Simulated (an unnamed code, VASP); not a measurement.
# Cross-check of SnTeSe between VASP and the unnamed code

Aim: how closely do two programs agree when they are given the same cell, functional and k mesh? The cell is taken from a series of runs on this material, whose earlier steps may have relaxed, scaled, displaced or heated it; both programs get it as it stands.

Calculated with the unnamed code; plane waves, with VASP 6.6.1 beside it; PBE.

## Step 1: The starting structure

The cell holds 3 atoms: 1 Sn, 1 Se and 1 Te. Its edges and angles: a = 4.152 Å, b = 4.152 Å, c = 30.000 Å, α = 90.0°, β = 90.0°, γ = 120.0°. Vacuum lies along c.

## Step 2: unnamed code: zone-centre phonons, PBE

The unnamed code runs on its PAW soft_1 files.

Second derivatives magnify differences that forces hide, and they need a tight electronic threshold.

File input.yaml:

```yaml
crystal:
  lattice:
    - [4.1523167699, 0.0, 0.0]
    - [-2.0761583849, 3.5960118073, 0.0]
    - [0.0, 0.0, 30.0]
  atoms:
    - { symbol: Sn, position: [0.0, 0.0, 0.3348244535] }
    - { symbol: Se, position: [0.3333333333, 0.6666666667, 0.3855190964] }
    - { symbol: Te, position: [0.6666666667, 0.3333333333, 0.2763231166] }
  periodic: [true, true, false]
kpoints:
  mp_grid: { grid: [12, 12, 1] }
hamiltonian:
  xc: pbe
  pseudopotentials: { kind: paw, paw: { folder: soft_1 } }
scf:
  occupations: { method: methfessel_paxton, width: 0.2 }
output:
  eigenvalues: true
phonons:
  method: dfpt
```

Started as:

```bash
dft run input.yaml --threads 8 --pin off --max-ram 16384MiB --backend cpu --events-out ev --progress --plain --runs-dir out
```

Numbers of over 12 decimals in the logs are rounded to 6 here.

What it wrote:

```text
Engine: dft, x86_64-unknown-linux-gnu
Pseudopotentials: kind: paw
Pseudopotential: Sn, paw, valence charge 14, recommended cutoff 420 eV (normal), soft_1/Sn.paw
Pseudopotential: Se, paw, valence charge 16, recommended cutoff 420 eV (normal), soft_1/Se.paw
Pseudopotential: Te, paw, valence charge 16, recommended cutoff 420 eV (normal), soft_1/Te.paw
Functional definition: PBE
  parameter kappa = 0.804
  parameter beta = 0.066725
  exchange = pbe_x(kappa = kappa, mu = beta*pi^2/3)
  correlation = pbe_c(beta = beta)
Crystal: 3 atoms, lattice volume = 447.953 Å³
Basis set: ecut = 420 eV, 8651 PW (Γ), exchange–correlation on 60×60×432 points (8 copies of the dense FFT grid, shifted against one another)
Bands: 28, of which v1, the nominal top of the filled ones, is band 23 counted from 1 (22 counted from 0)
Symmetry: 6 space group operations
k-points: 43 of 144 (irreducible under 2 space group operations, time reversal used)
Non-local potential: Sn, projectors of the file, l = 0: 2, l = 1: 2, l = 2: 2, l = 3: 1
Non-local potential: Se, projectors of the file, l = 0: 2, l = 1: 2, l = 2: 3, l = 3: 1
Non-local potential: Te, projectors of the file, l = 0: 2, l = 1: 2, l = 2: 2, l = 3: 1
PAW form: soft (Blöchl's): semilocal exchange-correlation on the pseudo side does not see the compensation charge
PAW one-centre angular grid: Sn, 590 points (default); XC on 64 Gauss nodes
PAW one-centre angular grid: Se, 590 points (default); XC on 64 Gauss nodes
PAW one-centre angular grid: Te, 590 points (default); XC on 64 Gauss nodes
Initial density: superposition of atomic densities (neutral atoms: chi_scale 0, normalization atom)
Initial wavefunctions: pseudopotential atomic-orbital guess
Functional: x = pbe(κ = 0.804, μ = 0.219515), c = pbe(β = 0.066725)
iter 1 solved again at ethr=2.27e-3 eV; its pass at ethr=3.10e-3 eV (dr2=1.04e0 eV) is discarded
SCF iter   1: F=—  HF=-18474.109647 eV  |F-HF|=—  |Δ(HF+E_count)|=         —  Δρ=1.11e-2  dr2=1.05e0  ethr=2.27e-3  ⟨swp⟩=1.2  Hψ=9278  notcnv=0
preconditioner: auto → LDOS  [insulator: Δε(μ)=0.196 eV  Ē_g=8.800 eV  σ=0.200 eV  W_gap=0.73  n_scr=58 (ndim 8)  ℏωp=7.0 eV  f_vac=0.759  D(μ)=0.33/eV (n_scr^D=2)  ε∞_Penn≈1.6  β→1.0]
SCF iter   2: F=—  HF=-18474.676289 eV  |F-HF|=—  |Δ(HF+E_count)|=   5.67e-1  S|Δr|=    0.00e0  Δρ=1.44e-2  dr2=6.65e0  ethr=2.27e-3  ⟨swp⟩=4.5  Hψ=3350  notcnv=0  defer=15  recentre
SCF iter   3: F=—  HF=-18473.900067 eV  |F-HF|=—  |Δ(HF+E_count)|=   7.76e-1  S|Δr|=    0.00e0  Δρ=4.39e-3  dr2=1.30e-1  ethr=2.27e-3  ⟨swp⟩=5.1  Hψ=2893  notcnv=0  defer=20
SCF iter   4: F=—  HF=-18473.888237 eV  |F-HF|=—  |Δ(HF+E_count)|=   1.18e-2  S|Δr|=    0.00e0  Δρ=8.31e-4  dr2=1.51e-2  ethr=2.84e-4  ⟨swp⟩=2.8  Hψ=2057  notcnv=0  defer=16
SCF iter   5: F=—  HF=-18473.884641 eV  |F-HF|=—  |Δ(HF+E_count)|=   3.60e-3  S|Δr|=    0.00e0  Δρ=2.47e-4  dr2=3.60e-4  ethr=3.28e-5  ⟨swp⟩=2.9  Hψ=2276  notcnv=0  defer=16
SCF iter   6: F=—  HF=-18473.884679 eV  |F-HF|=—  |Δ(HF+E_count)|=   3.74e-5  S|Δr|=    0.00e0  Δρ=1.16e-4  dr2=2.22e-4  ethr=7.82e-7  ⟨swp⟩=3.0  Hψ=2487  notcnv=0  defer=16
SCF iter   7: F=—  HF=-18473.884646 eV  |F-HF|=—  |Δ(HF+E_count)|=   3.32e-5  S|Δr|=    0.00e0  Δρ=2.98e-5  dr2=4.61e-6  ethr=4.82e-7  ⟨swp⟩=2.3  Hψ=1934  notcnv=0  defer=16
SCF iter   8: F=—  HF=-18473.884590 eV  |F-HF|=—  |Δ(HF+E_count)|=   5.55e-5  S|Δr|=    0.00e0  Δρ=1.48e-5  dr2=1.89e-6  ethr=1.00e-8  ⟨swp⟩=3.3  Hψ=2548  notcnv=0  defer=16
SCF iter   9: F=—  HF=-18473.884591 eV  |F-HF|=—  |Δ(HF+E_count)|=   1.14e-6  S|Δr|=    0.00e0  Δρ=3.49e-6  dr2=1.65e-7  ethr=4.11e-9  ⟨swp⟩=2.8  Hψ=1664  notcnv=0  defer=16
SCF iter  10: F=—  HF=-18473.884591 eV  |F-HF|=—  |Δ(HF+E_count)|=   7.76e-9  S|Δr|=    0.00e0  Δρ=7.96e-7  dr2=6.73e-9  ethr=3.59e-10  ⟨swp⟩=3.7  Hψ=2490  notcnv=0  defer=16
SCF iter  11: F=—  HF=-18473.884591 eV  |F-HF|=—  |Δ(HF+E_count)|=   5.43e-9  S|Δr|=    0.00e0  Δρ=1.20e-7  dr2=5.19e-11  ethr=1.46e-11  ⟨swp⟩=3.0  Hψ=1867  notcnv=0  defer=16
SCF iter  12: F=-18473.884591 eV  HF=-18473.884591 eV  |F-HF|=4.15e-10  |Δ(HF+E_count)|=   1.34e-9  S|Δr|=    0.00e0  Δρ=3.39e-8  dr2=4.46e-12  ethr=1.00e-12  ⟨swp⟩=18.5  Hψ=9339  notcnv=0
SCF 1 converged in 12 iterations: F = -18473.884591 eV  dr2 = 4.46e-12
  greatest PAW one-centre occupation: 1.000 electrons in one spin orbital (limit 2), on the Se atom at site 1 (counted from 0), in its partial waves of l = 2
DFPT response loops at Γ: preconditioner auto → none (partly filled bands, converged f_vac=0.763); β = 0.50; Broyden in place of MSR1
SCF converged after 12 iterations
Stability not checked: this state was not tested for a lower state beside it, because cold or Methfessel-Paxton smearing, or corrected tetrahedra, fill the levels in a way that the test cannot read (fill_not_monotonic; see scf.lower_state_search)
Free energy (F): -18473.884591 eV
Harris-Foulkes:  -18473.884591 eV  (|F-HF|=4.15e-10)
Internal energy: -18473.888324 eV  (E = F + TS)
E sigma→0 (E₀):  -18473.885524 eV
Entropy (-TS):   0.003733 eV (1.244 meV/atom)
Fermi energy:    -5.568552 eV
Step filling:    the computed levels leave a gap of 0.1619 eV = 0.8 smearing widths at the electron count; against every level under it full and every level over it empty, smearing changes F+E_penalty+E_count by +1.926 meV and its σ→0 estimate by +0.992 meV
--- Per-component energies (eV) ---
  E_band       = -1377.711427
  E_kinetic    = 447.661617
  E_local      = -80307.492233  (includes V_loc(G=0)·N_el)
  E_nonlocal   = -143.490235
  E_hartree    = 39902.671506
  E_xc         = -330.750502
  E_vxc        = -269.016365  (∫ρ·V_xc dr)
  E_paw        = -11172.635827  (= ΣΔE_a)
  E_vpaw       = -910.717388  (= ΣTr[D̂ρ^β])
  E_aug_tail   = 0.000023  (compensation charges beyond the density's cutoff)
  E_ewald      = 33130.147326
  E_smearing   = 0.003733  (= −TS)
  E_closure    = -0.000000  (closes the sum)
  Σ components = -18473.884591   (vs F -18473.884591, Δ=0.00e0)
--- Band table (eV; the first three rows and the last of 43) ---
  k-point 0: bands = [... 19 lower, -6.6856, -6.5851, -5.6672, -5.6672, -5.0769, -3.1555, -2.0978, -2.0978, ... 1 higher]
  k-point 1: bands = [... 19 lower, -6.8221, -6.5657, -6.1071, -5.6700, -4.7001, -2.8029, -2.1195 (-2.1195°), -1.9570, ... 1 higher]
  k-point 2: bands = [... 19 lower, -7.1313, -6.8620, -6.4735, -5.7169, -4.3808, -2.6548, -1.6090 (-1.6089°), -1.4975, ... 1 higher]
  k-point 42: bands = [... 19 lower, -8.7474, -7.9876, -6.7604, -6.1281, -4.4567, -1.5992, -0.8157, -0.5134, ... 1 higher]
  ° read free of the cell's end (the report's vacuum.weakly_bound_levels)
--- Phonons (Γ-DFPT): 6 representative perturbations + reference, on 43 of 144 k-points (Σ response iterations 23) ---
  k mesh reduced under 2 symmetry operations, with k and −k counted as one. Each operation leaves every solved perturbation unchanged. A smaller set is not used because it would not reduce the number of displacements times k-points to solve
  ASR residual: 1.121e-4 → 0.000e0 eV/Å²; symmetrization residual: 1.641e-5 eV/Å²
  ASR residual per site (eV/Å²): 1.12e-4 3.72e-5 6.07e-5
  Γ frequencies (cm⁻¹): 0.00 0.00 0.00 76.28 76.28 103.26 103.26 131.26 200.07
  non-analytic LO–TO correction: not included (Born effective charges unavailable; polar crystals: no LO–TO splitting at Γ)
```

Wall time 42 s (8 threads of AMD EPYC 7B13 (Zen 3), shared host); peak memory 2.5 GiB.

(Part 1 of 2 ends here.)

[Lines on the potential files, build, host, timing and source positions are cut from VASP's logs without a mark.]

[Logs are printed without paths, hosts, clocks, repeated set-up lines and the standing remarks that a program may print on its own settings, such as how far it seeks lower states.]

[Hosts, paths, dates, database ids (printed as entryN), source tags and the programs' standing remarks are cut or masked in the printed files.]

[VASP runs that did not converge can be left out without a line of their own.]
